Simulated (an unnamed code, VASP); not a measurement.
# W2N in two plane-wave programs, part 3 of 3

Aim: how closely do two programs agree when they are given the same cell, functional and k mesh? The cell is taken from a series of runs on this material, whose earlier steps may have relaxed, scaled, displaced or heated it; both programs get it as it stands.

VASP 6.6.1 and the unnamed code.

So far: Set-up; the unnamed code: zone-centre phonons, PBE; VASP: zone-centre phonons, PBE.

### 3. VASP: zone-centre phonons, PBE (continued)

Level of this step: PBE, no spin polarisation; plane waves and PAW (N, W) (VASP).

Numbers of over 12 decimals in the logs are rounded to 6 here.

OUTCAR, selected parts (step 3):

```text
ion  position               nearest neighbor table
   1  0.000  0.000  0.338-   2 2.16   3 2.16   2 2.17   3 2.17   2 2.17   3 2.17
   2  0.335  0.670  0.387-   1 2.16   1 2.17   1 2.17   3 3.33   3 3.36   3 3.36
   3  0.665  0.330  0.288-   1 2.16   1 2.17   1 2.17   2 3.33   2 3.36   2 3.36

  LATTYP: Found a base centered orthorhombic cell.
 ALAT       =     2.7796736243
 B/A-ratio  =     1.6974097914
 C/A-ratio  =    10.6572606637

 Subroutine GETGRP returns: Found  4 space group operations
 (whereof  2 operations were pure point group operations)

The static configuration has the point symmetry C_1h.
 The point group associated with its full space group is C_2h.

 Found     91 irreducible k-points:

   k-points           NKPTS =     91   k-points in BZ     NKDIM =     91   number of bands    NBANDS=     14

   dimension x,y,z NGX =    24 NGY =   24 NGZ =  240
   dimension x,y,z NGXF=    48 NGYF=   48 NGZF=  480

   ENCUT  =  600.0 eV  44.10 Ry    6.64 a.u.   5.55  5.47 59.17*2*pi/ulx,y,z

   NELECT =      17.0000    total number of electrons

 k-points in reciprocal lattice and weights: Automatic mesh
   0.00000000  0.00000000  0.00000000       0.003
   0.05555556  0.00000000  0.00000000       0.012
   0.11111111  0.00000000  0.00000000       0.012
   0.16666667 -0.00000000  0.00000000       0.012
   0.22222222 -0.00000000  0.00000000       0.012
   0.27777778  0.00000000  0.00000000       0.012
   0.33333333 -0.00000000  0.00000000       0.012
   0.38888889 -0.00000000  0.00000000       0.012
   0.44444444 -0.00000000  0.00000000       0.012
[...]
0.11111111  0.44444444  0.00000000       0.006
   0.00000000  0.50000000  0.00000000       0.003

 dipolmoment           0.000000      0.000000      0.000000 electrons x Angstroem

 average (electrostatic) potential at core
       1 -73.1891       2 -48.8693       3 -48.8693

  Total        0.3289171      1.6185714     -0.0555144      0.0000000      0.0059416      0.0000000
  in kB        2.7127720     13.3493076     -0.4578600      0.0000000      0.0490040      0.0000000
  external PRESSURE =       5.2014065 kB  Pullay stress =       0.0000000 kB

  energy-cutoff  :      600.00
  volume of cell :      194.26
      direct lattice vectors                 reciprocal lattice vectors
     2.779673624  0.000000000  0.000000000     0.359754466  0.211943202  0.000000000
    -1.389836812  2.359122613  0.000000000     0.000000000  0.423886403  0.000000000
     0.000000000  0.000000000 29.623706374     0.000000000  0.000000000  0.033756748

 POSITION                                       TOTAL-FORCE (eV/Angst)
 -----------------------------------------------------------------------------------
      0.00000      0.00000     10.00000         0.000000      0.000000      0.000000
      0.00000      1.58081     11.47391         0.000000      0.002014     -0.006858
      1.38984      0.77831      8.52609        -0.000000     -0.002014      0.006858
 -----------------------------------------------------------------------------------
    total drift:                               -0.000000     -0.000000     -0.000000

 Eigenvectors and eigenvalues of the dynamical matrix
 ----------------------------------------------------

   1 f  =   15.755773 THz    98.996441 2PiTHz  525.556014 cm-1    65.160612 meV
             X         Y         Z           dx          dy          dz
      0.000000  0.000000 10.000000     0.000000    0.019683    0.962830
      0.000000  1.580810 11.473914    -0.000000   -0.002869   -0.190466
      1.389837  0.778312  8.526086    -0.000000   -0.002869   -0.190466

   2 f  =   10.231482 THz    64.286296 2PiTHz  341.285494 cm-1    42.313989 meV
             X         Y         Z           dx          dy          dz
      0.000000  0.000000 10.000000     0.000000    0.981396   -0.019003
      0.000000  1.580810 11.473914    -0.000000   -0.135011    0.004712
      1.389837  0.778312  8.526086    -0.000000   -0.135011    0.004712

   3 f  =    9.899490 THz    62.200328 2PiTHz  330.211434 cm-1    40.940981 meV
             X         Y         Z           dx          dy          dz
      0.000000  0.000000 10.000000     0.981551   -0.000000    0.000000
      0.000000  1.580810 11.473914    -0.135197    0.000000   -0.000000
      1.389837  0.778312  8.526086    -0.135197    0.000000   -0.000000

   4 f  =    4.732627 THz    29.735970 2PiTHz  157.863431 cm-1    19.572562 meV
             X         Y         Z           dx          dy          dz
      0.000000  0.000000 10.000000    -0.000000    0.000000    0.000000
      0.000000  1.580810 11.473914     0.000000    0.021303    0.706786
      1.389837  0.778312  8.526086    -0.000000   -0.021303   -0.706786

   5 f  =    2.766231 THz    17.380743 2PiTHz   92.271539 cm-1    11.440208 meV
             X         Y         Z           dx          dy          dz
      0.000000  0.000000 10.000000     0.000000   -0.000000    0.000000
      0.000000  1.580810 11.473914    -0.000000   -0.706786    0.021303
      1.389837  0.778312  8.526086     0.000000    0.706786   -0.021303

   6 f  =    2.629385 THz    16.520913 2PiTHz   87.706843 cm-1    10.874258 meV
             X         Y         Z           dx          dy          dz
      0.000000  0.000000 10.000000    -0.000000    0.000000   -0.000000
      0.000000  1.580810 11.473914    -0.707107    0.000000   -0.000000
      1.389837  0.778312  8.526086     0.707107   -0.000000    0.000000

   7 f/i=    0.003264 THz     0.020508 2PiTHz    0.108872 cm-1     0.013498 meV
             X         Y         Z           dx          dy          dz
      0.000000  0.000000 10.000000     0.191198   -0.000000    0.000000
      0.000000  1.580810 11.473914     0.694062   -0.000000    0.000000
      1.389837  0.778312  8.526086     0.694062   -0.000000    0.000000

   8 f/i=    0.005629 THz     0.035369 2PiTHz    0.187769 cm-1     0.023280 meV
             X         Y         Z           dx          dy          dz
      0.000000  0.000000 10.000000    -0.000000   -0.190981    0.000526
      0.000000  1.580810 11.473914    -0.000000   -0.694089    0.001916
      1.389837  0.778312  8.526086    -0.000000   -0.694089    0.001916

   9 f/i=    1.264405 THz     7.944493 2PiTHz   42.176022 cm-1     5.229158 meV
             X         Y         Z           dx          dy          dz
      0.000000  0.000000 10.000000     0.000000   -0.000748    0.269438
      0.000000  1.580810 11.473914     0.000000    0.002085    0.680953
      1.389837  0.778312  8.526086     0.000000    0.002085    0.680953

 ELASTIC MODULI CONTR FROM IONIC RELAXATION (kBar)
 Direction    XX          YY          ZZ          XY          YZ          ZX
 --------------------------------------------------------------------------------
 XX        -240.7328   -201.7067   -371.8827     -0.0000     25.2082      0.0000
 YY        -201.7067   -206.7415   -345.3804     -0.0000    -35.1242     -0.0000
 ZZ        -371.8827   -345.3804   -604.7315     -0.0000    -11.4176     -0.0000
 XY          -0.0000     -0.0000     -0.0000     -0.8951     -0.0000     11.0839
 YZ          25.2082    -35.1242    -11.4176     -0.0000    -86.4785     -0.0000
 ZX           0.0000     -0.0000     -0.0000     11.0839     -0.0000   -137.2579
 --------------------------------------------------------------------------------

 vacuum level on the upper side and lower side of the slab         2.680         2.680
```

This run has no spin polarisation, so a moment on W, if there is one, isn't seen. Its electron count is odd, so without a moment it is a metal by construction. Energies printed during the response cycles are not total energies of the cell. The data set W keeps the semicore shell frozen, which is cheaper and a little less accurate.

### 4. Comparison

Known differences besides the potentials themselves: the unnamed code cuts the interaction across the vacuum, VASP repeats the sheet with a dipole correction (LDIPOL); the data sets hold 33 valence electrons in the unnamed code (on its PAW soft_1 files) and 17 in VASP; the cutoff is 420 eV in the unnamed code and 600 eV in VASP. Total energies have different zeros and are not compared.

Compared:

| quantity | unnamed code | VASP | difference |
| --- | --- | --- | --- |
| frequency 1 of the sorted lists (cm⁻¹) | 0.0 | -42.2 | +42.2 |

That frequency is where the two lists differ most. Here are all the zone-centre modes by rising frequency (cm⁻¹; imaginary ones negative). Three are rigid translations and should lie at zero:

| program | modes |
| --- | --- |
| unnamed code | 0.0, 0.0, 0.0, 85.6, 90.3, 155.5, 317.0, 328.3, 562.5 |
| VASP | -42.2, -0.2, -0.1, 87.7, 92.3, 157.9, 330.2, 341.3, 525.6 |

Not compared: the zone-centre modes one by one (VASP has an acoustic mode far from zero). Where the cell holds vacuum, a pressure given here is an average over it and none of the material.

### 5. Outcome

| Property | Result |
| --- | --- |
| difference in frequency 1 of the sorted lists (zone-centre phonons, PBE) | 42 cm⁻¹ |

The difference in frequency 1 of the sorted lists is 42 cm⁻¹ (zone-centre phonons, PBE). The data sets hold unlike numbers of valence electrons (33 in the unnamed code and 17 in VASP), so part of the differences may come from the potentials. What causes the difference of the zone-centre phonons, PBE pair stays open here. Such differences can come from data sets, numerical settings and the points named under the comparisons, not from the functional's error against experiment.

### Going back: the dipole correction in a response run

The input of VASP's phonon run of W2N at PBE combines linear response (IBRION = 8) with the dipole correction (LDIPOL). VASP doesn't warn of that, but in this version the combination can spoil the modes that move atoms along the normal. The modes show it: a free slab can be moved in any direction at no cost, so three of them must be zero, yet only two lie within 10 cm⁻¹ of zero.

The rerun leaves the dipole correction out. Changes to INCAR:

```diff
-LDIPOL = .TRUE.
-IDIPOL = 3
-DIPOL = 0.5 0.5 0.338
-LVHAR = .TRUE.
-KPAR = 2
+KPAR = 16
```

KPAR shares the k points among the ranks. Before and after:

| run | LDIPOL |
| --- | --- |
| first run | on |
| rerun | off |
| finite displacements | on |

The modes in cm⁻¹, with imaginary ones negative and each column sorted, so that a row need not be the same vibration throughout:

| no. | first run | rerun | finite displacements | unnamed code, unchanged |
| --- | --- | --- | --- | --- |
| 1 | -42.2 | -0.3 | -0.1 | 0.0 |
| 2 | -0.2 | -0.1 | -0.1 | 0.0 |
| 3 | -0.1 | -0.1 | 0.0 | 0.0 |
| 4 | 87.7 | 87.7 | 87.7 | 85.6 |
| 5 | 92.3 | 92.3 | 92.2 | 90.3 |
| 6 | 157.9 | 157.8 | 157.8 | 155.5 |
| 7 | 330.2 | 330.2 | 330.0 | 317.0 |
| 8 | 341.3 | 341.3 | 341.2 | 328.3 |
| 9 | 525.6 | 578.5 | 578.9 | 562.5 |

Finite displacements (IBRION = 6) are an independent check, and do work with the dipole correction. Row by row, the rerun and that check differ by at most 0.4 cm⁻¹. The first run was on 2 MPI ranks of AMD EPYC 7R43 (Zen 3), shared host. The new runs used another build of VASP 6.6.1, on 16 MPI ranks of AMD EPYC (Zen 4) in a virtual machine, shared host.

Row by row, the first run and the rerun differ most at no. 1 (-42.2 against -0.3 cm⁻¹) and no. 9 (525.6 against 578.5 cm⁻¹). Row by row, the rerun and the unnamed code differ most at no. 7 (330.2 against 317.0 cm⁻¹), no. 8 (341.3 against 328.3 cm⁻¹) and no. 9 (578.5 against 562.5 cm⁻¹). The new values replace the first ones. The other numbers above are still those of the first settings.

[Lines on the potential files, build, host, timing and source positions are cut from VASP's logs without a mark.]

[Logs are printed without paths, hosts, clocks, repeated set-up lines and the standing remarks that a program may print on its own settings, such as how far it seeks lower states.]

[Hosts, paths, dates, database ids (printed as entryN), source tags and the programs' standing remarks are cut or masked in the printed files.]

[VASP runs that did not converge can be left out without a line of their own.]
